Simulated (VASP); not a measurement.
# Pr in VASP: single point with PBE

Aim: the single point of Pr with PBE.

Program: VASP 6.6.1. These are calculated values, not measurements. Logs are shortened: lines on timing, memory, paths and dates and some standing lists are left out, and cuts for length are marked.

## (1) The cell of the first run

The cell holds a cluster in a box, 1 atom: a = 7.600 Å, b = 8.056 Å, c = 7.220 Å, α = 90.00°, β = 90.00°, γ = 90.00°.

## (2) Single point, PBE

INCAR reads:

```
PREC     = Accurate       # precision mode
ENCUT    = 520            # plane-wave cutoff, eV
EDIFF    = 1E-6           # SCF threshold, eV
ISMEAR   = -1             # smearing method
SIGMA    = 0.1            # smearing width, eV
LREAL    = False          # projectors in reciprocal space
LASPH    = True           # aspherical terms in the spheres
NELM     = 200            # most SCF steps
ALGO     = Normal         # electronic algorithm
ISIF     = 2              # what is computed and relaxed
LWAVE    = False          # write WAVECAR
LCHARG   = False          # write CHGCAR
GGA      = PE             # functional
NBANDS   = 12             # bands
GGA_COMPAT= False        
LMAXMIX  = 6              # l up to which the mixer works
```

KPOINTS reads:

```
regular mesh
0
Gamma
  1 1 1
```

POSCAR reads:

```
Pr
1.0
    7.6000000000      0.0000000000      0.0000000000
    0.0000000000      8.0560000000      0.0000000000
    0.0000000000      0.0000000000      7.2200000000
Pr
1
Direct
    0.5100000000      0.5200000000      0.4900000000
```

Potentials or basis: VASP PAW PBE potentials, release 64 (Pr).

Command:

```
$ cat potpaw_PBE.64/Pr/POTCAR > POTCAR
$ mpirun -np 1 vasp_gam > vasp.out
```

OUTCAR:

```text
PREC = Accurate
   ENCUT = 520
   EDIFF = 1E-6
   ISMEAR = -1
   LREAL = False
   LASPH = True
   NELM = 200
   ISIF = 2
   GGA = PE

 ion  position               nearest neighbor table
   1  0.510  0.520  0.490-

  LATTYP: Found a simple orthorhombic cell.
 ALAT       =     7.2200000000
 B/A-ratio  =     1.0526315789
 C/A-ratio  =     1.1157894737

  Lattice vectors:

 A1 = (   0.0000000000,   0.0000000000,   7.2200000000)
 A2 = (   7.6000000000,   0.0000000000,   0.0000000000)
 A3 = (   0.0000000000,   8.0560000000,   0.0000000000)

Analysis of symmetry for initial positions (statically):
=====================================================================
 Subroutine PRICEL returns:
 Original cell was already a primitive cell.

 Routine SETGRP: Setting up the symmetry group for a
 simple orthorhombic supercell.

 Subroutine GETGRP returns: Found  8 space group operations
 (whereof  1 operations were pure point group operations)
 out of a pool of  8 trial point group operations.

The static configuration has the point symmetry C_1 .
 The point group associated with its full space group is D_2h.

Analysis of symmetry for dynamics (positions and initial velocities):
=====================================================================
 Subroutine PRICEL returns:
 Original cell was already a primitive cell.

 Routine SETGRP: Setting up the symmetry group for a
 simple orthorhombic supercell.

 Subroutine GETGRP returns: Found  8 space group operations
 (whereof  1 operations were pure point group operations)
 out of a pool of  8 trial point group operations.

The dynamic configuration has the point symmetry C_1 .
 The point group associated with its full space group is D_2h.

 Subroutine INISYM returns: Found  8 space group operations
 (whereof  1 operations are pure point group operations),
 and found     1 'primitive' translations

----------------------------------------------------------------------------------------

                                     Primitive cell

  volume of cell :     442.0488

  direct lattice vectors                    reciprocal lattice vectors
     7.600000000  0.000000000  0.000000000     0.131578947  0.000000000  0.000000000
     0.000000000  8.056000000  0.000000000     0.000000000  0.124131082  0.000000000
     0.000000000  0.000000000  7.220000000     0.000000000  0.000000000  0.138504155

  length of vectors
     7.600000000  8.056000000  7.220000000     0.131578947  0.124131082  0.138504155

  position of ions in fractional coordinates (direct lattice)
     0.510000000  0.520000000  0.490000000

  ion indices of the primitive-cell ions
   primitive index   ion index
                 1           1

----------------------------------------------------------------------------------------

 KPOINTS: regular mesh

Automatic generation of k-mesh.
 Grid dimensions read from file:
 generate k-points for:    1    1    1

 Generating k-lattice:

  Cartesian coordinates                     Fractional coordinates (reciprocal lattice)
     0.131578947  0.000000000  0.000000000     1.000000000  0.000000000  0.000000000
     0.000000000  0.124131082  0.000000000     0.000000000  1.000000000  0.000000000
     0.000000000  0.000000000  0.138504155     0.000000000  0.000000000  1.000000000

  Length of vectors
     0.131578947  0.124131082  0.138504155

  Shift w.r.t. Gamma in fractional coordinates (k-lattice)
     0.000000000  0.000000000  0.000000000

 Subroutine IBZKPT returns following result:
 ===========================================

 Found      1 irreducible k-points:

 Following reciprocal coordinates:
            Coordinates               Weight
  0.000000  0.000000  0.000000      1.000000
   k-points           NKPTS =      1   k-points in BZ     NKDIM =      1   number of bands    NBANDS=     12
   number of dos      NEDOS =    301   number of ions     NIONS =      1
   total plane-waves  NPLWV = 194400
   dimension x,y,z NGX =    60 NGY =   60 NGZ =   54
   dimension x,y,z NGXF=   120 NGYF=  120 NGZF=  108
   ions per type =               1
   NGX,Y,Z   is equivalent  to a cutoff of  13.12, 12.38, 12.43 a.u.
   NGXF,Y,Z  is equivalent  to a cutoff of  26.25, 24.76, 24.87 a.u.
 SYSTEM =  unknown system
   PREC   = accura    normal or accurate (medium, high low for compatibility)
   ISTART =      0    job   : 0-new  1-cont  2-samecut
   ICHARG =      2    charge: 1-file 2-atom 10-const
   ISPIN  =      1    spin polarized calculation?
   LNONCOLLINEAR =      F non collinear calculations
   LSORBIT =      F    spin-orbit coupling
   LASPH  =      T    aspherical Exc in radial PAW
   ENCUT  =  520.0 eV  38.22 Ry    6.18 a.u.  14.13 14.98 13.42*2*pi/ulx,y,z
   NELM   =    200;   NELMIN=  2; NELMDL= -5     # of ELM steps
   EDIFF  = 0.1E-05   stopping-criterion for ELM
   LREAL  =      F    real-space projection
   EDIFFG = 0.1E-04   stopping-criterion for IOM
   NSW    =      0    number of steps for IOM
   IBRION =     -1    ionic relax: 0-MD 1-quasi-New 2-CG
   NFREE  =      0    steps in history (QN), initial steepest desc. (CG)
   ISIF   =      2    stress and relaxation
   ISYM   =      2    0-nonsym 1-usesym 2-fastsym
   POTIM  = 0.5000    time-step for ionic-motion
   TEBEG  =    0.0;   TEEND  =   0.0 temperature during run
   PSTRESS=    0.0 pullay stress
   NELECT =      13.0000    total number of electrons
   NUPDOWN=      -1.0000    fix difference up-down
   EMIN   =  10.00;   EMAX   =-10.00  energy-range for DOS
   EFERMI =   0.00;   METHOD = LEGACY
   ISMEAR =    -1;   SIGMA  =   0.10  broadening in eV -4-tet -1-fermi 0-gaus
   EFERMI_NEDOS =   21; number of points for ismear=-14 and -15
   IALGO  =     38    algorithm
   IMIX   =      4    mixing-type and parameters
     AMIX     =   0.40;   BMIX     =  1.00
     AMIX_MAG =   1.60;   BMIX_MAG =  1.00
  volume/ion in A,a.u.               =     442.05      2983.09
  Fermi-wavevector in a.u.,A,eV,Ry     =   0.505319  0.954915  3.474215  0.255348
  Thomas-Fermi vector in A             =   1.515782
   LORBIT       =      0    0 simple, 1 ext, 2 COOP (PROOUT), +10 PAW based schemes
   GGA     = PE    functional components
[... 5 lines left out ...]
 non-spin polarized calculation
  energy-cutoff  :      520.00
  volume of cell :      442.05
 maximum number of plane-waves:      5954
 NGX is ok and might be reduce to    60
   NGX = 29   NGY = 29   NGZ = 27

 number of electron      12.9999997 magnetization

 Free energy of the ion-electron system (eV)
  ---------------------------------------------------
  ext. energy  EPLUGINS =         0.00000000
  ---------------------------------------------------
  free energy    TOTEN  =        -1.51768050 eV

  energy without entropy =       -0.81360464  energy(sigma->0) =       -1.16564257

 E-fermi :  -1.9018     XC(G=0):  -2.8390

 val. band max:       -2.9919830633   @ k =   0.0000   0.0000   0.0000
 cond. band min:      -1.8598600768   @ k =   0.0000   0.0000   0.0000
 fundamental gap:      1.1321229865
 Fermi energy:        -1.9017688681

 k-point     1 :       0.0000    0.0000    0.0000
  band No.  band energies     occupation
      1     -39.2396      2.00000
      2     -21.5759      2.00000
      3     -21.5244      2.00000
      4     -21.4946      2.00000
      5      -2.9920      1.99996
      6      -1.8599      0.79347
      7      -1.7702      0.42315
      8      -1.7634      0.40069
      9      -1.7564      0.37872
     10      -1.7553      0.37556
     11      -1.7543      0.37232
     12      -1.7100      0.25613

------------------------ aborting loop because EDIFF is reached ----------------------------------------

  FORCE on cell =-STRESS in cart. coord.  units (eV):
  Direction    XX          YY          ZZ          XY          YZ          ZX
  --------------------------------------------------------------------------------------
  -------------------------------------------------------------------------------------
  Total       -1.3462787     -0.9250182     -1.7431251      0.0000000      0.0000000      0.0000000
  in kB       -4.8795000     -3.3526685     -6.3178439      0.0000000      0.0000000      0.0000000
  external PRESSURE =      -4.8500041 kB  Pullay stress =       0.0000000 kB

 VOLUME and BASIS-vectors are now :
 -----------------------------------------------------------------------------
  energy-cutoff  :      520.00
  volume of cell :      442.05
      direct lattice vectors                 reciprocal lattice vectors
     7.600000000  0.000000000  0.000000000     0.131578947  0.000000000  0.000000000
     0.000000000  8.056000000  0.000000000     0.000000000  0.124131082  0.000000000
     0.000000000  0.000000000  7.220000000     0.000000000  0.000000000  0.138504155

 POSITION                                       TOTAL-FORCE (eV/Angst)
 -----------------------------------------------------------------------------------
      3.87600      4.18912      3.53780         0.000000      0.000000      0.000000
 -----------------------------------------------------------------------------------
    total drift:                               -0.000055      0.000021      0.000001

  FREE ENERGIE OF THE ION-ELECTRON SYSTEM (eV)
  ---------------------------------------------------
  free  energy   TOTEN  =        -1.5176805015 eV

  energy  without entropy=       -0.8136046391  energy(sigma->0) =       -1.16564257
```

Wall time 5.5 min (1 thread of AMD EPYC 7R43 (Zen 3), shared host); peak memory 0.38 GiB.

What came out:

```
Free energy                     : -1.5177 eV
Gap between the frontier levels : zero (an odd number of electrons rules out a gap without spin polarisation)
```

Caveat: spin-orbit coupling is left out, which moves the levels of the heavy elements; semilocal functionals describe open f shells poorly, which spoils levels, moments and volumes.

A closer look at the VASP input:

There is a warning in the output of the VASP run above:

```
Your highest band is occupied at some k-points! Unless you are
performing a calculation for an insulator or semiconductor, without
unoccupied bands, you have included TOO FEW BANDS!! Please increase
the parameter NBANDS in file INCAR to ensure that the highest band
is unoccupied at all k-points. It is always recommended to include
a few unoccupied bands to accelerate the convergence of
molecular-dynamics runs (even for insulators or semiconductors),
since the presence of unoccupied bands improves wavefunction
prediction and helps to suppress 'band-crossings'.
```

With 12 bands the highest one wasn't always empty. A run without an empty band can't tell whether further states should be occupied, and if they should, its results are off.

The run was repeated with this line in the INCAR, and nothing else changed:

```
NBANDS = 18
```

The warning no longer appears.

|  | first run | second run |
| --- | --- | --- |
| energy per atom, σ → 0 (eV) | -1.1656 | -1.1642 |
| pressure (GPa) | -0.49 | -0.49 |

Here the values hardly move, which could only be known by checking.

Both runs used VASP 6.6.1, the later one in a build with local bug fixes. The second took 28 s on one core of an Intel Xeon 6975P-C, on a shared host.
